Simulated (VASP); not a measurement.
Set up this calculation in VASP 6.6.1, as the native input.

| Item | Value |
| --- | --- |
| Task | relaxation of cell and atoms |
| Functional | PBE |
| Potentials or basis | VASP PAW PBE potentials, release 64 (Si, C) |
| Cutoff | 600 eV |
| k mesh | 6 × 6 × 2 |
| Occupations | gaussian, width 0.1 eV |
| Spin | no spin polarisation |
| Dipole correction | no |
| Further INCAR settings | ALGO = Normal; EDIFF = 1e-06; IBRION = 2; EDIFFG = -0.04; NSW = 90; ISIF = 3 |

The structure of Si5C lies in POSCAR:

```
Si5C
1.0
    2.7558119000      0.0000000000      0.0000000000
    0.0000000000      2.7558119000      0.0000000000
    0.0000000000      0.0000000000     11.6919196900
Si C
5 1
Direct
    0.5000000000      0.5000000000      0.1666666700
    0.0000000000      0.0000000000      0.3333333300
    0.5000000000      0.5000000000      0.5000000000
    0.0000000000      0.0000000000      0.6666666700
    0.5000000000      0.5000000000      0.8333333300
    0.0000000000      0.0000000000      0.0000000000
```

These files were run (other wordings do the same):

INCAR

```
ALGO = Normal
EDIFF = 1E-6
EDIFFG = -0.04
ENCUT = 600
GGA = PE
IBRION = 2
ISIF = 3
ISMEAR = 0
LASPH = True
LCHARG = False
LREAL = False
LWAVE = False
NELM = 80
NSW = 90
PREC = Accurate
SIGMA = 0.1
```

KPOINTS

```
k-points
0
Gamma
  6 6 2
```

Potentials or basis: VASP PAW PBE potentials, release 64 (Si, C).

The run is started by

```console
$ cat potpaw_PBE.64/Si/POTCAR potpaw_PBE.64/C/POTCAR > POTCAR
$ mpirun -np 1 vasp_std > vasp.out
```

Results of the run:

* Relaxed volume: 12.56 Å³/atom
* Relaxed cell: a = 2.858 Å, b = 2.858 Å, c = 9.227 Å, α = 90.00°, β = 90.00°, γ = 90.00°
* Space group after relaxing (to 0.1 Å): P4/mmm (No. 123)
* Energy gained by relaxing: 373.1 meV/atom
* Ionic steps: 16
* Pressure after relaxing: 0.1 GPa
* Largest force after relaxing: 0.040 eV/Å

Caveat: the k points lie up to 0.37 Å⁻¹ apart in the final cell; the volume moved by over 15 % at a fixed basis, so the end points are rough; the highest band isn't always empty, so the run may have too few bands.

It took 5.5 min on 1 thread of Intel(R) Xeon(R) Platinum 8375C CPU @ 2.90GHz (Ice Lake) (shared host), peak memory 0.24 GiB.

A closer look at the VASP input:

The output of the VASP run above holds a warning:

```
Your highest band is occupied at some k-points! Unless you are
performing a calculation for an insulator or semiconductor, without
unoccupied bands, you have included TOO FEW BANDS!! Please increase
the parameter NBANDS in file INCAR to ensure that the highest band
is unoccupied at all k-points. It is always recommended to include
a few unoccupied bands to accelerate the convergence of
molecular-dynamics runs (even for insulators or semiconductors),
since the presence of unoccupied bands improves wavefunction
prediction and helps to suppress 'band-crossings'.
```

With 16 bands the highest one wasn't always empty. A run without an empty band can't tell whether further states should be occupied, and if they should, its results are off.

The run was repeated with this line in the INCAR, and nothing else changed:

```
NBANDS = 23
```

The warning no longer appears.

|  | first run | second run |
| --- | --- | --- |
| energy per atom, σ → 0 (eV) | -5.1241 | -5.1272 |
| relaxed volume per atom (Å³) | 12.56 | 12.54 |
| relaxed length of the first cell vector (Å) | 2.858 | 2.855 |
| relaxed length of the third cell vector (Å) | 9.227 | 9.229 |

With the change the energy per atom falls by 0.0031 eV. As far as this setting goes, the second run's values are the better ones. But the second run ends far from its input cell, whose plane waves it kept, so it should be relaxed again from there. The other settings and the input cell are as before, and weren't tested.

Both runs used VASP 6.6.1, the later one in a build with local bug fixes that don't change this comparison. The second took 7.1 min on one core of an Intel Xeon Platinum 8375C, on a shared host.
